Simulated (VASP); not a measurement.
# HfS₂: G0W0, by functional

HfS₂, P-3m1 (no. 164), 3 atoms in the cell.

| Functional | Quasiparticle gap on the mesh (eV) | Gap of the starting point on the mesh (eV) | Quasiparticle gap at the zone centre (eV) | Starting gap at the zone centre (eV) | Correction of the gap between the band edges on the mesh (eV) | Time (s) |
|---|---|---|---|---|---|---|
| LDA | 2.46 | 1.17 | 3.28 | 1.79 | 1.30 | 38 |
| PBE | 2.52 | 1.36 | 3.33 | 1.98 | 1.16 | 33 |
| PBEsol | 2.52 | 1.25 | 3.35 | 1.89 | 1.27 | 31 |
| r2SCAN | 2.74 | 1.73 | 3.52 | 2.33 | 1.01 | 70 |
| HSE06 | 2.83 | 2.29 | 3.66 | 3.02 | 0.54 | 196 |
| PBE0 | 3.11 | 3.05 | 3.96 | 3.78 | 0.07 | 144 |
| SCAN | 2.65 | 1.62 | 3.49 | 2.22 | 1.03 | 64 |
| RPBE | 2.56 | 1.44 | 3.36 | 2.06 | 1.13 | 34 |

Limits: spin-orbit coupling is left out, which changes the gap somewhat with Hf; the mesh is coarse: neither the gap nor the screening is converged.

## Input of the first row

INCAR.step1:
```
PREC     = Accurate       # precision mode
ENCUT    = 350            # plane-wave cutoff, eV
ISMEAR   = 0              # smearing method
SIGMA    = 0.05           # smearing width, eV
LASPH    = T              # aspherical terms in the spheres
LREAL    = F              # projectors in reciprocal space
GGA      = CA             # functional
ALGO     = Normal         # electronic algorithm
EDIFF    = 1E-8           # SCF threshold, eV
NELM     = 150            # most SCF steps
LWAVE    = T              # write WAVECAR
LCHARG   = F              # write CHGCAR
KPAR     = 2             
```

INCAR.step2, as INCAR.step1 but for:
```
- ALGO = Normal
- NELM = 150
+ ALGO = Exact
+ NELM = 1
+ ISTART = 1
+ NBANDS = 244
+ LOPTICS = T
```

INCAR.step3, as INCAR.step2 but for:
```
- ALGO = Exact
- NELM = 1
- EDIFF = 1E-8
- LWAVE = T
- LOPTICS = T
+ ALGO = EVGW0
+ NBANDSGW = 16
+ ENCUTGW = 130
+ NOMEGA = 48
+ PRECFOCK = Fast
+ LWAVE = F
+ NELMGW = 1
```

KPOINTS:
```
k-points
0
Gamma
  3 3 2
```

POSCAR:
```
HfS2
1.0
    3.6396641800      0.0000000000      0.0000000000
   -1.8198320900      3.1520416411      0.0000000000
    0.0000000000      0.0000000000      6.0555624700
Hf S
1 2
Direct
    0.0000000000      0.0000000000      0.0000000000
    0.3333333333      0.6666666667      0.2360479500
    0.6666666667      0.3333333333      0.7639520500
```

Commands (each step's output is kept before the next begins):
```
cat potpaw_LDA.64/Hf_sv_GW/POTCAR potpaw_LDA.64/S_GW/POTCAR > POTCAR
cp INCAR.step1 INCAR
mpirun -np 4 vasp_std > vasp.out
cp INCAR.step2 INCAR
mpirun -np 4 vasp_std > vasp.out
cp INCAR.step3 INCAR
mpirun -np 4 vasp_std > vasp.out
```

Changes of the last row against the first:
```
(all steps)
- GGA = CA
+ GGA = RP
- cat potpaw_LDA.64/Hf_sv_GW/POTCAR potpaw_LDA.64/S_GW/POTCAR > POTCAR
+ cat potpaw_PBE.64/Hf_sv_GW/POTCAR potpaw_PBE.64/S_GW/POTCAR > POTCAR
```

VASP 6.6.1 took 38 s on 4 cores (AMD EPYC 7R43 (Zen 3)), a shared host.

Follow-up:

A setting needs another look in some of the VASP runs behind these results, and in at least one VASP warns of it:

```
Automatic setting of frequency mesh for GW failed. Frequency mesh
properly not suitable for determining QP energies. Consider
increasing number of kpoints.
```

The frequency grid is too coarse. The warning speaks of k-points, but it appears when OMEGAMAX/NOMEGA is more than about half the Kohn–Sham gap, and a denser frequency grid ends it on the same k mesh.

Each run in the table below was done again with the change shown and all else as before, and then once more to test whether that is enough. The warning no longer appears. No other runs are compared here.

| run | change | quantity | first run | second run | third run |
| --- | --- | --- | --- | --- | --- |
| HfS2, LDA, 3×3×2 mesh | NOMEGA 48 → 96, OMEGAMAX default → 30, then NOMEGA 192 | quasiparticle gap (eV) | 2.46 | 2.21 | 2.18 |
| HfS2, PBEsol, 3×3×2 mesh | NOMEGA 48 → 96, OMEGAMAX default → 30, then NOMEGA 192 | quasiparticle gap (eV) | 2.52 | 2.28 | 2.25 |
| HfS2, PBE, 3×3×2 mesh | NOMEGA 48 → 96, OMEGAMAX default → 30, then NOMEGA 192 | quasiparticle gap (eV) | 2.52 | 2.28 | 2.26 |
| HfS2, RPBE, 3×3×2 mesh | NOMEGA 48 → 96, OMEGAMAX default → 30, then NOMEGA 192 | quasiparticle gap (eV) | 2.56 | 2.34 | 2.31 |
| HfS2, SCAN, 3×3×2 mesh | NOMEGA 48 → 96, OMEGAMAX default → 30, then NOMEGA 192 | quasiparticle gap (eV) | 2.65 | 2.43 | 2.41 |
| HfS2, HSE06, 3×3×2 mesh | NOMEGA 48 → 96, OMEGAMAX default → 30, then NOMEGA 192 | quasiparticle gap (eV) | 2.83 | 2.65 | 2.64 |
| HfS2, PBE0, 3×3×2 mesh | NOMEGA 48 → 96, OMEGAMAX default → 30, then NOMEGA 192 | quasiparticle gap (eV) | 3.11 | 2.97 | 2.96 |

The first change moves the values by up to 0.25 eV, and the next by up to 0.03 eV, which is a guide to the uncertainty that this setting still leaves. The k mesh, the bands and the response cutoff are unchanged, so this says nothing about their convergence.

All runs used VASP 6.6.1, the later ones in a build with local bug fixes that don't change this comparison. The second runs took 76 s to 6.4 min each on one core of an Intel Xeon, on a shared host.
